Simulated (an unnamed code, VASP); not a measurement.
**Cross-check of ZrSe2 between VASP and the unnamed code**

Wanted: the spread between two codes on one cell, functional and k mesh. The cell is taken from a series of runs on this material, whose earlier steps may have relaxed, scaled, displaced or heated it; both programs get it as it stands.

Calculated with the unnamed code; plane waves, with VASP 6.6.1 beside it; LDA.

## Step 1: Starting point

The cell holds 3 atoms: 1 Zr and 2 Se. Cell: a = 3.685 Å, b = 3.685 Å, c = 30.460 Å, α = 90.0°, β = 90.0°, γ = 120.0°. Vacuum lies along c.

## Step 2: VASP: zone-centre phonons, LDA, pair 1

Second derivatives magnify differences that forces hide, and they need a tight electronic threshold.

Lines of VASP's logs that name or quote its potential files are left out.

Input file INCAR:

```
SYSTEM = ZrSe2
PREC = Accurate
ENCUT = 500
EDIFF = 1E-08
NELM = 120
ISMEAR = 0
SIGMA = 0.01
LREAL = .FALSE.
ALGO = Normal
GGA = CA
NBANDS = 18
LASPH = .TRUE.
LORBIT = 11
LWAVE = .FALSE.
LCHARG = .FALSE.
ISIF = 2
LDIPOL = .TRUE.
IDIPOL = 3
DIPOL = 0.5 0.5 0.328
LVHAR = .TRUE.
IBRION = 8
GGA_COMPAT = .FALSE.
EFERMI = MIDGAP
NELMDL = -8
KPAR = 2
```

Input file POSCAR:

```
ZrSe2
1.0
    3.6853408696      0.0000000000      0.0000000000
   -1.8426704348      3.1915988146      0.0000000000
    0.0000000000      0.0000000000     30.4600000000
Zr Se
1 2
Direct
    0.3333333333      0.6666666667      0.3282994091
    0.6666666667      0.3333333333      0.3825544200
    0.6666666667      0.3333333333      0.2740443982
```

Input file KPOINTS:

```
Automatic mesh
0
Gamma
9 9 1
0 0 0
```

The projector-augmented-wave data sets are Zr_sv and Se (LDA family, release 64).

Run with:

```
> mpirun -np 2 vasp_std
```

Numbers of over 12 decimals in the logs are rounded to 6 here.

Output:

```text
[banner, memory and clock lines left out]
running    2 mpi-ranks, on    1 nodes
 distrk:  each k-point on    1 cores,    2 groups
 distr:  one band on    1 cores,    1 groups

 POSCAR found type information on POSCAR ZrSe
 POSCAR found :  2 types and       3 ions
 LDA part: xc-table for (Slater(with rela. corr.)+CA(PZ))
 , standard interpolation
 POSCAR, INCAR and KPOINTS ok, starting setup
 FFT: planning ... GRIDC
 FFT: planning ... GRID_SOFT
 FFT: planning ... GRID
 WAVECAR not read
 entering main loop
       N       E                     dE             d eps       ncg     rms          rms(c)
DAV:   1     0.178183688107E+03    0.17818E+03   -0.94773E+03   536   0.929E+02
DAV:   2    -0.911944729034E+00   -0.17910E+03   -0.17524E+03   614   0.214E+02
DAV:   3    -0.219447589100E+02   -0.21033E+02   -0.20985E+02   774   0.695E+01
DAV:   4    -0.226619797373E+02   -0.71722E+00   -0.71568E+00   662   0.111E+01
DAV:   5    -0.226823934990E+02   -0.20414E-01   -0.20383E-01   684   0.174E+00
DAV:   6    -0.226826833808E+02   -0.28988E-03   -0.28976E-03   610   0.223E-01
DAV:   7    -0.226826894238E+02   -0.60430E-05   -0.60426E-05   640   0.315E-02
DAV:   8    -0.226826895912E+02   -0.16735E-06   -0.16721E-06   606   0.507E-03    0.135E+01
DAV:   9    -0.211398209661E+02    0.15429E+01   -0.59986E+00   494   0.129E+01    0.563E+00
DAV:  10    -0.210438800415E+02    0.95941E-01   -0.66985E-01   494   0.444E+00    0.235E+00
DAV:  11    -0.210271522501E+02    0.16728E-01   -0.11957E-01   602   0.181E+00    0.440E-01
DAV:  12    -0.210254433729E+02    0.17089E-02   -0.87128E-03   548   0.671E-01    0.180E-01
DAV:  13    -0.210252877034E+02    0.15567E-03   -0.13630E-03   556   0.251E-01    0.609E-02
DAV:  14    -0.210253383761E+02   -0.50673E-04   -0.10374E-04   530   0.571E-02    0.349E-02
[...]
DAV:  22    -0.210260729842E+02   -0.40025E-05   -0.85262E-08   508   0.118E-03    0.516E-04
DAV:  23    -0.210260768290E+02   -0.38448E-05   -0.12527E-07   446   0.744E-04    0.377E-04
DAV:  24    -0.210260783116E+02   -0.14825E-05   -0.33417E-08   502   0.464E-04    0.319E-04
DAV:  25    -0.210260790763E+02   -0.76474E-06   -0.75261E-09   472   0.298E-04    0.660E-05
DAV:  26    -0.210260793735E+02   -0.29719E-06   -0.20327E-09   464   0.148E-04    0.127E-04
DAV:  27    -0.210260794458E+02   -0.72321E-07    0.89717E-10   358   0.731E-05    0.207E-05
DAV:  28    -0.210260794625E+02   -0.16707E-07    0.11066E-09   314   0.414E-05    0.322E-05
DAV:  29    -0.210260794665E+02   -0.39506E-08    0.11637E-09   254   0.235E-05
   1 F= -.21026079E+02 E0= -.21026079E+02  d E =0.000000E+00
 Linear response reoptimize wavefunctions to high precision
DAV:   1    -0.210260794679E+02   -0.13958E-08    0.11857E-09   354   0.112E-05
DAV:   2    -0.210260794679E+02    0.36380E-10    0.11919E-09   260   0.430E-06
DAV:   3    -0.210260794679E+02   -0.36380E-10    0.11746E-09   252   0.226E-06
 Linear response DOF=           4
 Linear response progress:
  Degree of freedom:   1/  4
       N       E                     dE             d eps       ncg     rms          rms(c)
RMM:   1    -0.693072787523E+00   -0.69307E+00    0.28928E+00  1671   0.137E+01
RMM:   2    -0.643314876002E+00    0.49758E-01   -0.18402E-01  2337   0.259E+00    0.205E-01
RMM:   3    -0.645201070382E+00   -0.18862E-02   -0.35217E-02  2635   0.748E-01    0.855E-02
RMM:   4    -0.647342816735E+00   -0.21417E-02   -0.64475E-03  3405   0.259E-01    0.505E-02
RMM:   5    -0.647675637215E+00   -0.33282E-03   -0.73258E-04  3313   0.909E-02    0.157E-02
RMM:   6    -0.647627072557E+00    0.48565E-04   -0.98517E-05  3420   0.385E-02    0.188E-03
RMM:   7    -0.647602086624E+00    0.24986E-04   -0.46692E-05  3464   0.182E-02    0.159E-03
RMM:   8    -0.647598807482E+00    0.32791E-05   -0.35458E-05  3605   0.101E-02    0.473E-04
RMM:   9    -0.647604733008E+00   -0.59255E-05   -0.33234E-05  3588   0.615E-03    0.226E-04
RMM:  10    -0.647605110548E+00   -0.37754E-06   -0.28213E-05  3784   0.412E-03    0.192E-04
RMM:  11    -0.647605323483E+00   -0.21294E-06   -0.24653E-05  3776   0.298E-03    0.102E-04
RMM:  12    -0.647605791755E+00   -0.46827E-06   -0.20439E-05  3823   0.227E-03    0.968E-05
RMM:  13    -0.647606743466E+00   -0.95171E-06   -0.17954E-05  3704   0.181E-03    0.117E-04
RMM:  14    -0.647611235706E+00   -0.44922E-05   -0.15090E-05  3325   0.167E-03    0.102E-04
 first order change of Fermi-energy  -0.24572E-03
 force on displaced ion       1 direction 1 :  -7.907   0.001   0.000
 Linear response progress:
  Degree of freedom:   2/  4
       N       E                     dE             d eps       ncg     rms          rms(c)
RMM:   1    -0.825975490857E+00   -0.82598E+00    0.36128E+00   523   0.150E+01
RMM:   2    -0.803933794205E+00    0.22042E-01   -0.20042E-01   708   0.236E+00    0.484E-01
RMM:   3    -0.785363041792E+00    0.18571E-01   -0.83841E-02   737   0.102E+00    0.362E-01
RMM:   4    -0.779160015028E+00    0.62030E-02   -0.74323E-03   727   0.383E-01    0.115E-01
RMM:   5    -0.779808829150E+00   -0.64881E-03   -0.24757E-03   835   0.185E-01    0.584E-02
RMM:   6    -0.780314515143E+00   -0.50569E-03   -0.48484E-04   898   0.748E-02    0.303E-02
RMM:   7    -0.780599843866E+00   -0.28533E-03   -0.14194E-04   868   0.398E-02    0.510E-03
RMM:   8    -0.780722290157E+00   -0.12245E-03   -0.48129E-05   854   0.180E-02    0.290E-03
RMM:   9    -0.780862255322E+00   -0.13997E-03   -0.15699E-05   831   0.117E-02    0.149E-03
RMM:  10    -0.780947149427E+00   -0.84894E-04   -0.11319E-05   867   0.688E-03    0.771E-04
RMM:  11    -0.780977008636E+00   -0.29859E-04   -0.51714E-06   865   0.413E-03    0.438E-04
RMM:  12    -0.780989275561E+00   -0.12267E-04   -0.31424E-06   889   0.286E-03    0.252E-04
RMM:  13    -0.780987321403E+00    0.19542E-05   -0.12824E-06   916   0.184E-03    0.106E-04
RMM:  14    -0.780985321955E+00    0.19994E-05    0.80563E-07   918   0.121E-03    0.898E-05
[...]
RMM:  25    -0.780970664962E+00    0.20323E-06   -0.95337E-08   913   0.178E-04    0.138E-05
RMM:  26    -0.780970448451E+00    0.21651E-06   -0.14835E-07   973   0.164E-04    0.261E-05
RMM:  27    -0.780970576336E+00   -0.12789E-06   -0.14951E-07   816   0.137E-04    0.172E-05
RMM:  28    -0.780970735415E+00   -0.15908E-06   -0.18448E-07   831   0.126E-04    0.653E-06
RMM:  29    -0.780970815498E+00   -0.80084E-07   -0.62930E-08   841   0.108E-04    0.136E-06
RMM:  30    -0.780970846379E+00   -0.30880E-07   -0.10508E-07   753   0.968E-05    0.504E-07
RMM:  31    -0.780970849355E+00   -0.29767E-08   -0.10071E-07   737   0.865E-05    0.750E-07
RMM:  32    -0.780970859336E+00   -0.99803E-08   -0.69424E-08   413   0.771E-05    0.275E-06
 first order change of Fermi-energy   0.35005E+00
 force on displaced ion       1 direction 3 :  -0.000   0.000 -37.740
 Linear response progress:
  Degree of freedom:   3/  4
       N       E                     dE             d eps       ncg     rms          rms(c)
RMM:   1    -0.850734906371E-01   -0.85073E-01   -0.18913E-02  3773   0.130E+00
RMM:   2    -0.788074045979E-01    0.62661E-02   -0.69878E-03  2829   0.389E-01    0.925E-02
RMM:   3    -0.791057563111E-01   -0.29835E-03   -0.81619E-04  3132   0.130E-01    0.514E-02
RMM:   4    -0.794909427687E-01   -0.38519E-03   -0.27457E-04  3040   0.756E-02    0.984E-03
RMM:   5    -0.794941550171E-01   -0.32122E-05   -0.77428E-05  3458   0.307E-02    0.540E-03
RMM:   6    -0.794960990036E-01   -0.19440E-05   -0.15558E-05  3549   0.129E-02    0.252E-03
RMM:   7    -0.795022096832E-01   -0.61107E-05   -0.17716E-06  3589   0.582E-03    0.149E-03
RMM:   8    -0.795042596248E-01   -0.20499E-05   -0.21234E-06  3650   0.285E-03    0.327E-04
RMM:   9    -0.795046213361E-01   -0.36171E-06    0.42262E-06  3700   0.136E-03    0.239E-04
RMM:  10    -0.795047425003E-01   -0.12116E-06   -0.95088E-07  3761   0.700E-04    0.741E-05
RMM:  11    -0.795048206216E-01   -0.78121E-07    0.13562E-06  3820   0.365E-04    0.485E-05
RMM:  12    -0.795047917629E-01    0.28859E-07   -0.26395E-07  3820   0.192E-04    0.901E-06
RMM:  13    -0.795047819002E-01    0.98628E-08    0.36415E-07  3890   0.102E-04    0.599E-06
RMM:  14    -0.795047928408E-01   -0.10941E-07   -0.13344E-07  3828   0.553E-05    0.734E-06
RMM:  15    -0.795047950542E-01   -0.22134E-08    0.10875E-07  3829   0.304E-05    0.324E-06
RMM:  16    -0.795047981201E-01   -0.30660E-08   -0.43624E-08  3689   0.172E-05    0.430E-06
 first order change of Fermi-energy   0.50036E-04
 force on displaced ion       2 direction 1 :  -2.323   0.004   0.005
 Linear response progress:
  Degree of freedom:   4/  4
       N       E                     dE             d eps       ncg     rms          rms(c)
RMM:   1    -0.148460862978E+00   -0.14846E+00   -0.13150E-01  1114   0.164E+00
RMM:   2    -0.114808008522E+00    0.33653E-01   -0.17317E-02   826   0.597E-01    0.226E-01
RMM:   3    -0.112446523632E+00    0.23615E-02   -0.91379E-03   777   0.302E-01    0.167E-01
RMM:   4    -0.111504929346E+00    0.94159E-03   -0.84026E-04   797   0.121E-01    0.841E-02
RMM:   5    -0.111661671002E+00   -0.15674E-03   -0.23422E-04   870   0.619E-02    0.157E-02
RMM:   6    -0.111744224622E+00   -0.82554E-04   -0.50561E-05   943   0.257E-02    0.707E-03
RMM:   7    -0.111798066935E+00   -0.53842E-04   -0.10534E-05   957   0.132E-02    0.390E-03
RMM:   8    -0.111850990840E+00   -0.52924E-04   -0.31258E-06   905   0.799E-03    0.154E-03
RMM:   9    -0.111878525745E+00   -0.27535E-04    0.21881E-06   975   0.399E-03    0.961E-04
RMM:  10    -0.111921894289E+00   -0.43369E-04    0.21013E-07   923   0.343E-03    0.482E-04
RMM:  11    -0.111937418702E+00   -0.15524E-04   -0.30634E-08   964   0.194E-03    0.264E-04
RMM:  12    -0.111942158093E+00   -0.47394E-05   -0.47420E-07   946   0.128E-03    0.246E-04
RMM:  13    -0.111943332139E+00   -0.11740E-05   -0.15420E-06   929   0.811E-04    0.123E-04
RMM:  14    -0.111943051917E+00    0.28022E-06   -0.63213E-07   965   0.532E-04    0.656E-05
RMM:  15    -0.111942341821E+00    0.71010E-06   -0.90085E-08   961   0.286E-04    0.375E-05
RMM:  16    -0.111941138695E+00    0.12031E-05   -0.17351E-07   985   0.161E-04    0.196E-05
RMM:  17    -0.111940551290E+00    0.58740E-06    0.50537E-07   945   0.113E-04    0.166E-05
RMM:  18    -0.111940136335E+00    0.41495E-06    0.17792E-08   967   0.617E-05    0.583E-06
RMM:  19    -0.111940040743E+00    0.95592E-07    0.78072E-08   966   0.320E-05    0.256E-06
RMM:  20    -0.111940019440E+00    0.21303E-07    0.44751E-09   954   0.170E-05    0.151E-06
RMM:  21    -0.111940015079E+00    0.43614E-08    0.30119E-08   927   0.934E-06    0.123E-06
 first order change of Fermi-energy  -0.48181E-01
 force on displaced ion       2 direction 3 :  -0.000   0.000  -3.800
 Linear response finished
```

Hardware: 2 MPI ranks of Intel Xeon Platinum 8488C (Sapphire Rapids), shared host.

OUTCAR, selected parts (step 2):

```text
ion  position               nearest neighbor table
   1  0.333  0.667  0.328-   2 2.69   3 2.69   2 2.69   3 2.69   2 2.69   3 2.69
   2  0.667  0.333  0.383-   1 2.69   1 2.69   1 2.69
   3  0.667  0.333  0.274-   1 2.69   1 2.69   1 2.69

  LATTYP: Found a hexagonal cell.
 ALAT       =     3.6853408696
 C/A-ratio  =     8.2651784673

 Subroutine GETGRP returns: Found 12 space group operations
 (whereof  6 operations were pure point group operations)

The static configuration has the point symmetry C_3v.
 The point group associated with its full space group is D_3h.

 Found     12 irreducible k-points:

   k-points           NKPTS =     12   k-points in BZ     NKDIM =     12   number of bands    NBANDS=     18

   dimension x,y,z NGX =    28 NGY =   28 NGZ =  224
   dimension x,y,z NGXF=    56 NGYF=   56 NGZF=  448

   ENCUT  =  500.0 eV  36.75 Ry    6.06 a.u.   6.72  6.72 55.54*2*pi/ulx,y,z

   NELECT =      24.0000    total number of electrons

 k-points in reciprocal lattice and weights: Automatic mesh
   0.00000000  0.00000000  0.00000000       0.012
   0.11111111 -0.00000000  0.00000000       0.074
   0.22222222  0.00000000  0.00000000       0.074
   0.33333333 -0.00000000  0.00000000       0.074
   0.44444444  0.00000000  0.00000000       0.074
   0.11111111  0.11111111  0.00000000       0.074
   0.22222222  0.11111111  0.00000000       0.148
   0.33333333  0.11111111  0.00000000       0.148
   0.44444444  0.11111111  0.00000000       0.074
   0.22222222  0.22222222  0.00000000       0.074
   0.33333333  0.22222222  0.00000000       0.148
   0.33333333  0.33333333  0.00000000       0.025

 dipolmoment           0.000000      0.000000      0.000000 electrons x Angstroem

 average (electrostatic) potential at core
       1 -87.6380       2 -67.4210       3 -67.4210

  Total       -1.3798851     -1.3798851      0.1221061      0.0000000      0.0000000     -0.0000000
  in kB       -6.1707457     -6.1707457      0.5460497      0.0000000      0.0000000     -0.0000000
  external PRESSURE =      -3.9318139 kB  Pullay stress =       0.0000000 kB

  energy-cutoff  :      500.00
  volume of cell :      358.27
      direct lattice vectors                 reciprocal lattice vectors
     3.685340870  0.000000000  0.000000000     0.271345321  0.156661294  0.000000000
    -1.842670435  3.191598815  0.000000000     0.000000000  0.313322588  0.000000000
     0.000000000  0.000000000 30.460000000     0.000000000  0.000000000  0.032829941

 POSITION                                       TOTAL-FORCE (eV/Angst)
 -----------------------------------------------------------------------------------
     -0.00000      2.12773     10.00000         0.000000     -0.000000      0.000000
      1.84267      1.06387     11.65261         0.000000     -0.000000      0.039608
      1.84267      1.06387      8.34739        -0.000000      0.000000     -0.039608
 -----------------------------------------------------------------------------------
    total drift:                               -0.000000      0.000000     -0.000001

 Eigenvectors and eigenvalues of the dynamical matrix
 ----------------------------------------------------

   1 f  =   10.330062 THz    64.905696 2PiTHz  344.573792 cm-1    42.721686 meV
             X         Y         Z           dx          dy          dz
     -0.000000  2.127733 10.000000    -0.000000   -0.000000   -0.978314
      1.842670  1.063866 11.652608     0.000000    0.000000    0.146461
      1.842670  1.063866  8.347392     0.000000    0.000000    0.146461

   2 f  =    6.460043 THz    40.589648 2PiTHz  215.483846 cm-1    26.716580 meV
             X         Y         Z           dx          dy          dz
     -0.000000  2.127733 10.000000    -0.000000   -0.000000    0.000000
      1.842670  1.063866 11.652608     0.000000    0.000000    0.707107
      1.842670  1.063866  8.347392     0.000000   -0.000000   -0.707107

   3 f  =    5.779930 THz    36.316370 2PiTHz  192.797706 cm-1    23.903858 meV
             X         Y         Z           dx          dy          dz
     -0.000000  2.127733 10.000000     0.796297   -0.000001    0.000000
      1.842670  1.063866 11.652608    -0.427733    0.000000   -0.000000
      1.842670  1.063866  8.347392    -0.427733    0.000000   -0.000000

   4 f  =    5.779930 THz    36.316370 2PiTHz  192.797706 cm-1    23.903858 meV
             X         Y         Z           dx          dy          dz
     -0.000000  2.127733 10.000000     0.000001    0.796297    0.000000
      1.842670  1.063866 11.652608    -0.000000   -0.427733    0.000000
      1.842670  1.063866  8.347392    -0.000000   -0.427733    0.000000

   5 f  =    1.469164 THz     9.231028 2PiTHz   49.006029 cm-1     6.075970 meV
             X         Y         Z           dx          dy          dz
     -0.000000  2.127733 10.000000    -0.000000    0.000000   -0.000000
      1.842670  1.063866 11.652608    -0.707107    0.000026    0.000000
      1.842670  1.063866  8.347392     0.707107   -0.000026    0.000000

   6 f  =    1.469164 THz     9.231028 2PiTHz   49.006029 cm-1     6.075970 meV
             X         Y         Z           dx          dy          dz
     -0.000000  2.127733 10.000000     0.000000   -0.000000   -0.000000
      1.842670  1.063866 11.652608    -0.000026   -0.707107   -0.000000
      1.842670  1.063866  8.347392     0.000026    0.707107   -0.000000

   7 f/i=    0.001432 THz     0.008999 2PiTHz    0.047774 cm-1     0.005923 meV
             X         Y         Z           dx          dy          dz
     -0.000000  2.127733 10.000000    -0.135024    0.589643   -0.000000
      1.842670  1.063866 11.652608    -0.125685    0.548860   -0.000000
      1.842670  1.063866  8.347392    -0.125685    0.548860   -0.000000

   8 f/i=    0.001432 THz     0.008999 2PiTHz    0.047774 cm-1     0.005923 meV
             X         Y         Z           dx          dy          dz
     -0.000000  2.127733 10.000000    -0.589643   -0.135024    0.000000
      1.842670  1.063866 11.652608    -0.548860   -0.125685   -0.000000
      1.842670  1.063866  8.347392    -0.548860   -0.125685   -0.000000

   9 f/i=    4.879067 THz    30.656085 2PiTHz  162.748172 cm-1    20.178193 meV
             X         Y         Z           dx          dy          dz
     -0.000000  2.127733 10.000000     0.000000   -0.000000   -0.207128
      1.842670  1.063866 11.652608    -0.000000    0.000000   -0.691772
      1.842670  1.063866  8.347392     0.000000   -0.000000   -0.691772

 ELASTIC MODULI CONTR FROM IONIC RELAXATION (kBar)
 Direction    XX          YY          ZZ          XY          YZ          ZX
 --------------------------------------------------------------------------------
 XX         -46.5365    -14.9510   -100.7480     -0.0000      0.0000     -0.0000
 YY         -14.9510    -46.5365   -100.7480     -0.0000     -0.0000      0.0000
 ZZ        -100.7480   -100.7480   -330.1530     -0.0000     -0.0000     -0.0000
 XY          -0.0000     -0.0000     -0.0000    -15.7927     -0.0000     -0.0000
 YZ           0.0000     -0.0000     -0.0000     -0.0000    -19.7727     -0.0000
 ZX          -0.0000      0.0000     -0.0000     -0.0000     -0.0000     -7.2258
 --------------------------------------------------------------------------------

 vacuum level on the upper side and lower side of the slab         2.186         2.186
```

The gap is read on the k-mesh alone, so it is an upper bound where the band edges lie off the mesh. Energies printed during the response cycles are not total energies of the cell.

## Rerun: the dipole correction in a response run

The input of VASP's phonon run in step 2 combines linear response (IBRION = 8) with the dipole correction (LDIPOL). VASP doesn't warn of that, but in this version the combination can spoil the modes that move atoms along the normal. The modes show it: a free slab can be moved in any direction at no cost, so three of them must be zero, yet only two lie within 10 cm⁻¹ of zero.

The rerun leaves the dipole correction out. Changes to INCAR:

```diff
-LDIPOL = .TRUE.
-IDIPOL = 3
-DIPOL = 0.5 0.5 0.328
-LVHAR = .TRUE.
-KPAR = 2
+KPAR = 4
```

KPAR shares the k points among the ranks. Before and after:

| run | LDIPOL |
| --- | --- |
| first run | on |
| rerun | off |
| finite displacements | on |

The modes in cm⁻¹, with imaginary ones negative and each column sorted, so that a row need not be the same vibration throughout:

| no. | first run | rerun | finite displacements |
| --- | --- | --- | --- |
| 1 | -162.7 | 0.0 | -0.1 |
| 2 | 0.0 | 0.0 | 0.0 |
| 3 | 0.0 | 0.0 | 0.0 |
| 4 | 49.0 | 49.0 | 49.0 |
| 5 | 49.0 | 49.0 | 49.0 |
| 6 | 192.8 | 192.9 | 192.8 |
| 7 | 192.8 | 192.9 | 192.8 |
| 8 | 215.5 | 215.4 | 215.4 |
| 9 | 344.6 | 246.3 | 247.1 |

Finite displacements (IBRION = 6) are an independent check, and do work with the dipole correction. Row by row, the rerun and that check differ by at most 0.8 cm⁻¹. The first run was on 2 MPI ranks of Intel Xeon Platinum 8488C (Sapphire Rapids), shared host. The new runs used another build of VASP 6.6.1, on 4 MPI ranks of AMD EPYC (Zen 3) in a virtual machine, shared host.

Row by row, the first run and the rerun differ most at no. 1 (-162.7 against 0.0 cm⁻¹) and no. 9 (344.6 against 246.3 cm⁻¹). These values supersede the first ones. Other numbers and conclusions above still rest on the first settings, and may be off too.

[end of part 1 of 3]

[Lines on the potential files, build, host, timing and source positions are cut from VASP's logs without a mark.]

[Logs are printed without paths, hosts, clocks, repeated set-up lines and the standing remarks that a program may print on its own settings, such as how far it seeks lower states.]

[Hosts, paths, dates, database ids (printed as entryN), source tags and the programs' standing remarks are cut or masked in the printed files.]

[VASP runs that did not converge can be left out without a line of their own.]
